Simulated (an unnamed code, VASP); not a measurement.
**Cross-check of GaP between VASP and the unnamed code**

Aim: how closely do two programs agree when they are given the same cell, functional and k mesh? The cell is taken from a series of VASP runs on this material, whose earlier steps may have relaxed, scaled or displaced it; both programs get it as it stands. Valence electrons are named where the data sets of a main pair hold unlike numbers.

Main program and level: unnamed code; plane waves, with VASP 6.6.1 beside it; LDA and HSE06.

### 1. Starting point

Symmetry: F-43m, No. 216, cubic system. The conventional cell has a = 5.451 Å, b = 5.451 Å, c = 5.451 Å, α = 90.00°, β = 90.00°, γ = 90.00°. Nearest to Ga lie 4 P at 2.36 Å. Nearest to P lie 4 Ga at 2.36 Å. Farther neighbours are not listed.

### 2. VASP: zone-centre phonons, LDA

Second derivatives magnify differences that forces hide, and they need a tight electronic threshold.

Lines of VASP's logs that name or quote its potential files are left out.

The input, INCAR:

```
SYSTEM = GaP
PREC = Accurate
ENCUT = 400
EDIFF = 1E-08
NELM = 100
ISMEAR = 0
SIGMA = 0.02
LREAL = .FALSE.
ALGO = Normal
GGA = CA
NBANDS = 15
LORBIT = 11
LWAVE = .FALSE.
LCHARG = .FALSE.
KPAR = 4
IBRION = 8
LEPSILON = .TRUE.
```

The input, POSCAR:

```
GaP
1.0
    0.0000000000      2.7252500000      2.7252500000
    2.7252500000      0.0000000000      2.7252500000
    2.7252500000      2.7252500000      0.0000000000
Ga P
1 1
Direct
    0.0000000000      0.0000000000      0.0000000000
    0.7500000000      0.7500000000      0.7500000000
```

The input, KPOINTS:

```
Automatic mesh
0
Gamma
12 12 12
0 0 0
```

The projector-augmented-wave data sets are Ga_d and P (LDA family, release 64).

Started as:

```sh
$ mpirun -np 4 vasp_std
```

Numbers of over 12 decimals in the logs are rounded to 6 here.

The program printed:

```text
[banner, memory and clock lines left out]
running    4 mpi-ranks, on    1 nodes
 distrk:  each k-point on    1 cores,    4 groups
 distr:  one band on    1 cores,    1 groups

 POSCAR found type information on POSCAR GaP
 POSCAR found :  2 types and       2 ions
 LDA part: xc-table for (Slater(with rela. corr.)+CA(PZ))
 , standard interpolation
 POSCAR, INCAR and KPOINTS ok, starting setup
 FFT: planning ... GRIDC
 FFT: planning ... GRID_SOFT
 FFT: planning ... GRID
 WAVECAR not read
 entering main loop
       N       E                     dE             d eps       ncg     rms          rms(c)
DAV:   1     0.703294042780E+02    0.70329E+02   -0.80695E+03  2224   0.147E+03
DAV:   2    -0.544723050262E+01   -0.75777E+02   -0.72628E+02  2545   0.277E+02
DAV:   3    -0.106719282461E+02   -0.52247E+01   -0.52105E+01  2629   0.622E+01
DAV:   4    -0.107586819391E+02   -0.86754E-01   -0.86736E-01  2790   0.875E+00
DAV:   5    -0.107603599588E+02   -0.16780E-02   -0.16780E-02  2758   0.101E+00    0.431E+00
DAV:   6    -0.104936313505E+02    0.26673E+00   -0.38237E-01  3344   0.108E+01    0.277E+00
DAV:   7    -0.104470089531E+02    0.46622E-01   -0.85422E-02  2818   0.208E+00    0.104E+00
DAV:   8    -0.104422785358E+02    0.47304E-02   -0.11588E-02  2762   0.123E+00    0.184E-01
DAV:   9    -0.104422502238E+02    0.28312E-04   -0.10079E-03  3183   0.422E-01    0.649E-02
DAV:  10    -0.104422509027E+02   -0.67893E-06   -0.47621E-05  3317   0.778E-02    0.266E-02
DAV:  11    -0.104422572111E+02   -0.63084E-05   -0.80382E-06  2665   0.426E-02    0.666E-03
DAV:  12    -0.104422570357E+02    0.17545E-06   -0.47395E-07  2597   0.700E-03    0.460E-03
DAV:  13    -0.104422570147E+02    0.20998E-07   -0.18523E-07  2860   0.415E-03    0.826E-04
DAV:  14    -0.104422570142E+02    0.50568E-09   -0.75466E-09  1725   0.110E-03
   1 F= -.10442257E+02 E0= -.10442257E+02  d E =-.170370E-19
 Linear response reoptimize wavefunctions to high precision
DAV:   1    -0.104422570142E+02    0.00000E+00   -0.16097E-09  2322   0.377E-04
DAV:   2    -0.104422570142E+02   -0.27285E-10   -0.23898E-10  1423   0.149E-04
 Linear response G [H, r] |phi>, progress :
  Direction:   1
       N       E                     dE             d eps       ncg     rms
RMM:   1    -0.403385004946E+02   -0.40339E+02    0.16695E+02  2520   0.234E+02
RMM:   2    -0.494130758004E+02   -0.90746E+01   -0.21177E+01  4523   0.343E+01
RMM:   3    -0.497247970969E+02   -0.31172E+00    0.42928E+00  4452   0.841E+00
RMM:   4    -0.503488784454E+02   -0.62408E+00    0.30044E-01  4671   0.231E+00
RMM:   5    -0.503332332668E+02    0.15645E-01    0.59601E-01  4717   0.610E-01
RMM:   6    -0.504022505243E+02   -0.69017E-01   -0.83626E-02  4739   0.201E-01
RMM:   7    -0.503930929317E+02    0.91576E-02    0.90065E-03  4769   0.741E-02
RMM:   8    -0.503944162437E+02   -0.13233E-02   -0.40649E-03  4802   0.300E-02
RMM:   9    -0.503942844014E+02    0.13184E-03   -0.27117E-03  4786   0.132E-02
RMM:  10    -0.503940064118E+02    0.27799E-03    0.74989E-05  4742   0.666E-03
RMM:  11    -0.503941070763E+02   -0.10066E-03   -0.93014E-04  4212   0.393E-03
RMM:  12    -0.503938946789E+02    0.21240E-03    0.11940E-03  3686   0.269E-03
RMM:  13    -0.503936023577E+02    0.29232E-03    0.41174E-03  3163   0.217E-03
RMM:  14    -0.503936816607E+02   -0.79303E-04    0.33242E-03  2685   0.188E-03
RMM:  15    -0.503936612646E+02    0.20396E-04    0.35282E-03  2468   0.183E-03
RMM:  16    -0.503936638489E+02   -0.25843E-05    0.35024E-03  2411   0.172E-03
RMM:  17    -0.503936627693E+02    0.10796E-05    0.35137E-03  2341   0.173E-03
 Linear response G [H, r] |phi>, progress :
  Direction:   2
       N       E                     dE             d eps       ncg     rms
RMM:   1    -0.397104133742E+02   -0.39710E+02    0.13969E+02  2547   0.234E+02
RMM:   2    -0.510374729675E+02   -0.11327E+02   -0.15324E+01  4507   0.336E+01
RMM:   3    -0.518844483542E+02   -0.84698E+00    0.42554E+00  4361   0.838E+00
RMM:   4    -0.524968790716E+02   -0.61243E+00    0.30374E-01  4632   0.238E+00
RMM:   5    -0.524784897163E+02    0.18389E-01    0.63365E-01  4659   0.606E-01
RMM:   6    -0.525500169781E+02   -0.71527E-01   -0.69967E-02  4712   0.199E-01
RMM:   7    -0.525419460677E+02    0.80709E-02    0.11781E-02  4738   0.700E-02
RMM:   8    -0.525435934519E+02   -0.16474E-02   -0.45145E-03  4766   0.283E-02
RMM:   9    -0.525431006899E+02    0.49276E-03    0.44241E-04  4794   0.121E-02
RMM:  10    -0.525432629646E+02   -0.16227E-03   -0.11734E-03  4703   0.616E-03
RMM:  11    -0.525433314750E+02   -0.68510E-04   -0.18570E-03  4222   0.335E-03
RMM:  12    -0.525433582025E+02   -0.26727E-04   -0.21240E-03  3709   0.212E-03
RMM:  13    -0.525438827189E+02   -0.52452E-03   -0.73691E-03  3096   0.156E-03
RMM:  14    -0.525438257311E+02    0.56988E-04   -0.67992E-03  2632   0.136E-03
RMM:  15    -0.525438365567E+02   -0.10826E-04   -0.69074E-03  2419   0.126E-03
[...]
RMM:   8    -0.154566832045E+01    0.11830E-06    0.88658E-08  4537   0.172E-03
RMM:   9    -0.154566836103E+01   -0.40580E-07   -0.15178E-07  4171   0.605E-04
RMM:  10    -0.154566834785E+01    0.13177E-07   -0.17730E-09  3725   0.238E-04
RMM:  11    -0.154566835392E+01   -0.60702E-08   -0.58895E-08  2605   0.102E-04
 change of polarisation eV/A/(eV/A) component  2 :     1.709     3.091    -0.471
[...]
RMM:   3    -0.114741452594E+01    0.46293E-01   -0.32221E-02 16952   0.103E+00    0.860E-01
RMM:   4    -0.116954043427E+01   -0.22126E-01   -0.27916E-02 17037   0.954E-01    0.158E-01
RMM:   5    -0.117638705342E+01   -0.68466E-02   -0.18455E-03 17486   0.273E-01    0.376E-02
RMM:   6    -0.117980774084E+01   -0.34207E-02   -0.17811E-04 17557   0.902E-02    0.274E-02
RMM:   7    -0.117988918343E+01   -0.81443E-04   -0.32071E-05 17344   0.323E-02    0.234E-03
RMM:   8    -0.118005021065E+01   -0.16103E-03   -0.72541E-06 17874   0.106E-02    0.825E-04
RMM:   9    -0.118002311082E+01    0.27100E-04   -0.17656E-06 17887   0.413E-03    0.317E-04
RMM:  10    -0.118002212452E+01    0.98629E-06   -0.70388E-07 17728   0.156E-03    0.121E-04
RMM:  11    -0.118001822498E+01    0.38995E-05   -0.99069E-08 17399   0.667E-04    0.778E-05
RMM:  12    -0.118001717535E+01    0.10496E-05   -0.67343E-08 13480   0.267E-04    0.310E-05
RMM:  13    -0.118001542816E+01    0.17472E-05   -0.69505E-08  8008   0.122E-04    0.662E-06
 change of polarisation eV/A/(eV/A) component  2 :     0.558     2.234     0.368
 dielectric tensor                  component  2 :     2.496    10.985     1.645
 Linear response to external field, progress :
  Direction:   3
       N       E                     dE             d eps       ncg     rms          rms(c)
RMM:   1    -0.135819961632E+00   -0.13582E+00    0.51454E+00  9198   0.824E+00
RMM:   2    -0.119373598419E+01   -0.10579E+01   -0.69342E-02 16761   0.176E+00    0.149E+00
RMM:   3    -0.114741689294E+01    0.46319E-01   -0.32223E-02 16952   0.103E+00    0.860E-01
RMM:   4    -0.116954281416E+01   -0.22126E-01   -0.27863E-02 17037   0.953E-01    0.158E-01
RMM:   5    -0.117637270997E+01   -0.68299E-02   -0.18319E-03 17496   0.273E-01    0.377E-02
RMM:   6    -0.117980900509E+01   -0.34363E-02   -0.17837E-04 17556   0.901E-02    0.274E-02
RMM:   7    -0.117988850833E+01   -0.79503E-04   -0.32607E-05 17347   0.323E-02    0.231E-03
RMM:   8    -0.118005004742E+01   -0.16154E-03   -0.72462E-06 17876   0.106E-02    0.822E-04
RMM:   9    -0.118002217057E+01    0.27877E-04   -0.15487E-06 17886   0.412E-03    0.317E-04
RMM:  10    -0.118002270572E+01   -0.53515E-06   -0.65004E-07 17719   0.155E-03    0.120E-04
RMM:  11    -0.118001740652E+01    0.52992E-05   -0.97330E-08 17411   0.664E-04    0.780E-05
RMM:  12    -0.118001732788E+01    0.78640E-07   -0.51516E-08 13534   0.266E-04    0.306E-05
RMM:  13    -0.118001665856E+01    0.66932E-06   -0.65860E-08  7991   0.122E-04    0.645E-06
 change of polarisation eV/A/(eV/A) component  3 :     0.469     0.538     2.234
 dielectric tensor                  component  3 :     2.097     2.407    10.985
 Linear response DOF=           2
 Linear response progress:
  Degree of freedom:   1/  2
       N       E                     dE             d eps       ncg     rms          rms(c)
RMM:   1    -0.166963769939E+00   -0.16696E+00    0.10507E-01 10557   0.852E+00
RMM:   2    -0.165069820060E+00    0.18939E-02   -0.26267E-02 16138   0.140E+00    0.544E-02
RMM:   3    -0.165374843315E+00   -0.30502E-03   -0.37015E-03 16907   0.407E-01    0.402E-02
RMM:   4    -0.165225492838E+00    0.14935E-03   -0.13923E-03 17803   0.158E-01    0.138E-02
RMM:   5    -0.165198247043E+00    0.27246E-04   -0.11874E-04 17784   0.385E-02    0.503E-03
RMM:   6    -0.165197512170E+00    0.73487E-06   -0.50877E-05 17517   0.137E-02    0.801E-04
RMM:   7    -0.165195524515E+00    0.19877E-05   -0.23066E-05 17577   0.560E-03    0.129E-04
RMM:   8    -0.165193629778E+00    0.18947E-05   -0.12192E-05 17850   0.239E-03    0.372E-05
RMM:   9    -0.165192820850E+00    0.80893E-06   -0.59432E-06 17884   0.989E-04    0.172E-05
RMM:  10    -0.165192526278E+00    0.29457E-06   -0.24003E-06 18018   0.449E-04    0.112E-05
RMM:  11    -0.165192373845E+00    0.15243E-06   -0.16076E-06 17824   0.207E-04    0.391E-06
RMM:  12    -0.165192284926E+00    0.88919E-07   -0.74515E-07 17853   0.104E-04    0.204E-06
RMM:  13    -0.165192204429E+00    0.80497E-07   -0.35079E-07 17510   0.559E-05    0.939E-07
RMM:  14    -0.165192240265E+00   -0.35836E-07   -0.12679E-07 17400   0.336E-05    0.630E-07
RMM:  15    -0.165192214819E+00    0.25445E-07   -0.52765E-08 16031   0.232E-05    0.602E-07
RMM:  16    -0.165192165687E+00    0.49132E-07    0.19922E-08 10909   0.180E-05    0.449E-07
RMM:  17    -0.165192240330E+00   -0.74643E-07    0.53633E-08 10218   0.159E-05    0.362E-07
RMM:  18    -0.165192172201E+00    0.68129E-07    0.71678E-08 10795   0.149E-05    0.131E-07
RMM:  19    -0.165192202615E+00   -0.30413E-07    0.91194E-08  9755   0.143E-05    0.828E-08
 first order change of Fermi-energy   0.48270E-04
 force on displaced ion       1 direction 1 :  -9.728   0.000   0.000
 Born effective charge ion    1 direction 1 :   2.112   0.000   0.000
 Linear response progress:
  Degree of freedom:   2/  2
       N       E                     dE             d eps       ncg     rms          rms(c)
RMM:   1    -0.510208720296E-01   -0.51021E-01    0.27633E-03 19235   0.177E+00
RMM:   2    -0.472981018024E-01    0.37228E-02   -0.59310E-03 15326   0.509E-01    0.119E-01
RMM:   3    -0.473146916416E-01   -0.16590E-04   -0.51874E-04 16930   0.165E-01    0.578E-02
RMM:   4    -0.475571956148E-01   -0.24250E-03   -0.11448E-04 16489   0.624E-02    0.111E-02
RMM:   5    -0.475691088996E-01   -0.11913E-04   -0.19135E-05 17693   0.214E-02    0.693E-03
RMM:   6    -0.475511014308E-01    0.18007E-04   -0.22890E-06 16557   0.766E-03    0.379E-03
RMM:   7    -0.475517650991E-01   -0.66367E-06    0.42188E-07 17553   0.290E-03    0.853E-04
RMM:   8    -0.475494180228E-01    0.23471E-05    0.16368E-07 16945   0.909E-04    0.147E-04
RMM:   9    -0.475490888794E-01    0.32914E-06    0.38801E-08 17580   0.282E-04    0.174E-05
RMM:  10    -0.475491880198E-01   -0.99140E-07    0.82805E-09 16909   0.107E-04    0.436E-06
RMM:  11    -0.475491775463E-01    0.10473E-07    0.93199E-09 17532   0.464E-05    0.672E-06
RMM:  12    -0.475491440462E-01    0.33500E-07    0.42168E-09 16466   0.242E-05    0.200E-06
RMM:  13    -0.475491696428E-01   -0.25597E-07   -0.71161E-09 13978   0.146E-05    0.411E-07
RMM:  14    -0.475491816014E-01   -0.11959E-07    0.28272E-08  9725   0.106E-05    0.851E-08
 first order change of Fermi-energy   0.62647E-04
 force on displaced ion       2 direction 1 :  -9.688  -0.000  -0.000
 Born effective charge ion    2 direction 1 :  -2.126   0.000   0.000
 Born effective charges drift removed
 Linear response finished
```

From OUTCAR (step 2):

```text
ion  position               nearest neighbor table
   1  0.000  0.000  0.000-   2 2.36   2 2.36   2 2.36   2 2.36
   2  0.750  0.750  0.750-   1 2.36   1 2.36   1 2.36   1 2.36

  LATTYP: Found a face centered cubic cell.
 ALAT       =     5.4505000000

 Subroutine GETGRP returns: Found 24 space group operations
 (whereof 24 operations were pure point group operations)

The static configuration has the point symmetry T_d .

 Found     72 irreducible k-points:

   k-points           NKPTS =     72   k-points in BZ     NKDIM =     72   number of bands    NBANDS=     15

   dimension x,y,z NGX =    28 NGY =   28 NGZ =   28
   dimension x,y,z NGXF=    56 NGYF=   56 NGZF=   56

   ENCUT  =  400.0 eV  29.40 Ry    5.42 a.u.   6.29  6.29  6.29*2*pi/ulx,y,z

   NELECT =      18.0000    total number of electrons

 k-points in reciprocal lattice and weights: Automatic mesh
   0.00000000  0.00000000  0.00000000       0.001
   0.08333333  0.00000000  0.00000000       0.005
   0.16666667  0.00000000  0.00000000       0.005
   0.25000000  0.00000000  0.00000000       0.005
   0.33333333  0.00000000  0.00000000       0.005
   0.41666667  0.00000000  0.00000000       0.005
   0.50000000  0.00000000  0.00000000       0.002
   0.08333333  0.08333333  0.00000000       0.003
   0.16666667  0.08333333  0.00000000       0.014
[...]
-0.33333333  0.50000000  0.16666667       0.007
  -0.25000000  0.50000000  0.25000000       0.003

 average (electrostatic) potential at core
       1 -66.5586       2 -84.6308

  Total       -0.7164995     -0.7164995     -0.7164995      0.0000000      0.0000000     -0.0000000
  in kB      -28.3581183    -28.3581183    -28.3581183      0.0000000      0.0000000     -0.0000000
  external PRESSURE =     -28.3581183 kB  Pullay stress =       0.0000000 kB

  energy-cutoff  :      400.00
  volume of cell :       40.48
      direct lattice vectors                 reciprocal lattice vectors
     0.000000000  2.725250000  2.725250000    -0.183469406  0.183469406  0.183469406
     2.725250000  0.000000000  2.725250000     0.183469406 -0.183469406  0.183469406
     2.725250000  2.725250000  0.000000000     0.183469406  0.183469406 -0.183469406

 POSITION                                       TOTAL-FORCE (eV/Angst)
 -----------------------------------------------------------------------------------
      0.00000      0.00000      0.00000         0.000000      0.000000      0.000000
      4.08788      4.08788      4.08788        -0.000000     -0.000000     -0.000000
 -----------------------------------------------------------------------------------
    total drift:                               -0.000001     -0.000001     -0.000000

 MACROSCOPIC STATIC DIELECTRIC TENSOR (including local field effects in DFT)
 ------------------------------------------------------
          10.985041     0.000000     0.000000
          -0.000000    10.985041     0.000000
          -0.000000    -0.000000    10.985041
 ------------------------------------------------------

 PIEZOELECTRIC TENSOR (including local field effects)  for field in x, y, z        (C/m^2)
          XX          YY          ZZ          XY          YZ          ZX
  --------------------------------------------------------------------------------
  x     0.00000    -0.00000    -0.00000     0.00000     0.78717     0.00000
  y     0.00000    -0.00000     0.00000     0.00000     0.00000     0.78717
  z     0.00000     0.00000     0.00000     0.78717     0.00000     0.00000

 BORN EFFECTIVE CHARGES (including local field effects) (in |e|, cummulative output)
 ---------------------------------------------------------------------------------
 ion    1
    1     2.12182     0.00000     0.00000
    2     0.00000     2.12182     0.00000
    3     0.00000     0.00000     2.12182
 ion    2
    1    -2.12182     0.00000     0.00000
    2    -0.00000    -2.12182    -0.00000
    3     0.00000     0.00000    -2.12182

 Eigenvectors and eigenvalues of the dynamical matrix
 ----------------------------------------------------

   1 f  =   10.513715 THz    66.059620 2PiTHz  350.699785 cm-1    43.481212 meV
             X         Y         Z           dx          dy          dz
      0.000000  0.000000  0.000000    -0.555404   -0.000000   -0.000000
      4.087875  4.087875  4.087875     0.831581    0.000000    0.000000

   2 f  =   10.513715 THz    66.059620 2PiTHz  350.699785 cm-1    43.481212 meV
             X         Y         Z           dx          dy          dz
      0.000000  0.000000  0.000000     0.000000   -0.555404   -0.000000
      4.087875  4.087875  4.087875    -0.000000    0.831581    0.000000

   3 f  =   10.513715 THz    66.059620 2PiTHz  350.699785 cm-1    43.481212 meV
             X         Y         Z           dx          dy          dz
      0.000000  0.000000  0.000000     0.000000    0.000000   -0.555404
      4.087875  4.087875  4.087875     0.000000    0.000000    0.831581

   4 f/i=    0.009990 THz     0.062767 2PiTHz    0.333221 cm-1     0.041314 meV
             X         Y         Z           dx          dy          dz
      0.000000  0.000000  0.000000    -0.262998    0.788897   -0.000000
      4.087875  4.087875  4.087875    -0.175653    0.526896    0.000000

   5 f/i=    0.009990 THz     0.062767 2PiTHz    0.333221 cm-1     0.041314 meV
             X         Y         Z           dx          dy          dz
      0.000000  0.000000  0.000000    -0.788897   -0.262998    0.000000
      4.087875  4.087875  4.087875    -0.526896   -0.175653    0.000000

   6 f/i=    0.009990 THz     0.062767 2PiTHz    0.333221 cm-1     0.041314 meV
             X         Y         Z           dx          dy          dz
      0.000000  0.000000  0.000000     0.000000    0.000000    0.831581
      4.087875  4.087875  4.087875     0.000000    0.000000    0.555404

 MACROSCOPIC STATIC DIELECTRIC TENSOR IONIC CONTRIBUTION
 ------------------------------------------------------
           2.073110     0.000000     0.000000
           0.000000     2.073110     0.000000
           0.000000     0.000000     2.073110
 ------------------------------------------------------

 ELASTIC MODULI CONTR FROM IONIC RELAXATION (kBar)
 Direction    XX          YY          ZZ          XY          YZ          ZX
 --------------------------------------------------------------------------------
 XX          -0.0000     -0.0000      0.0000      0.0000     -0.0000     -0.0000
 YY          -0.0000     -0.0000     -0.0000      0.0000      0.0000     -0.0000
 ZZ           0.0000     -0.0000     -0.0000     -0.0000      0.0000     -0.0000
 XY           0.0000      0.0000     -0.0000   -168.9873      0.0000      0.0000
 YZ          -0.0000      0.0000      0.0000      0.0000   -168.9873      0.0000
 ZX          -0.0000     -0.0000     -0.0000      0.0000      0.0000   -168.9873
 --------------------------------------------------------------------------------

 PIEZOELECTRIC TENSOR IONIC CONTR  for field in x, y, z        (C/m^2)
          XX          YY          ZZ          XY          YZ          ZX
  --------------------------------------------------------------------------------
  x    -0.00000     0.00000     0.00000     0.00000    -0.55694     0.00000
  y    -0.00000    -0.00000    -0.00000    -0.00000    -0.00000    -0.55694
  z     0.00000     0.00000    -0.00000    -0.55694     0.00000     0.00000
```

The gap is read on the k-mesh alone, so it is an upper bound where the band edges lie off the mesh. Energies printed during the response cycles are not total energies of the cell. The dielectric response converges more slowly with the mesh than energies do, so tensor and charges may still move on a finer one.

(Part 1 of 2 ends here.)

[Lines on the potential files, build, host, timing and source positions are cut from VASP's logs without a mark.]

[Logs are printed without paths, hosts, clocks, repeated set-up lines and the standing remarks that a program may print on its own settings, such as how far it seeks lower states.]

[Hosts, paths, dates, database ids (printed as entryN), source tags and the programs' standing remarks are cut or masked in the printed files.]

[VASP runs that did not converge can be left out without a line of their own.]
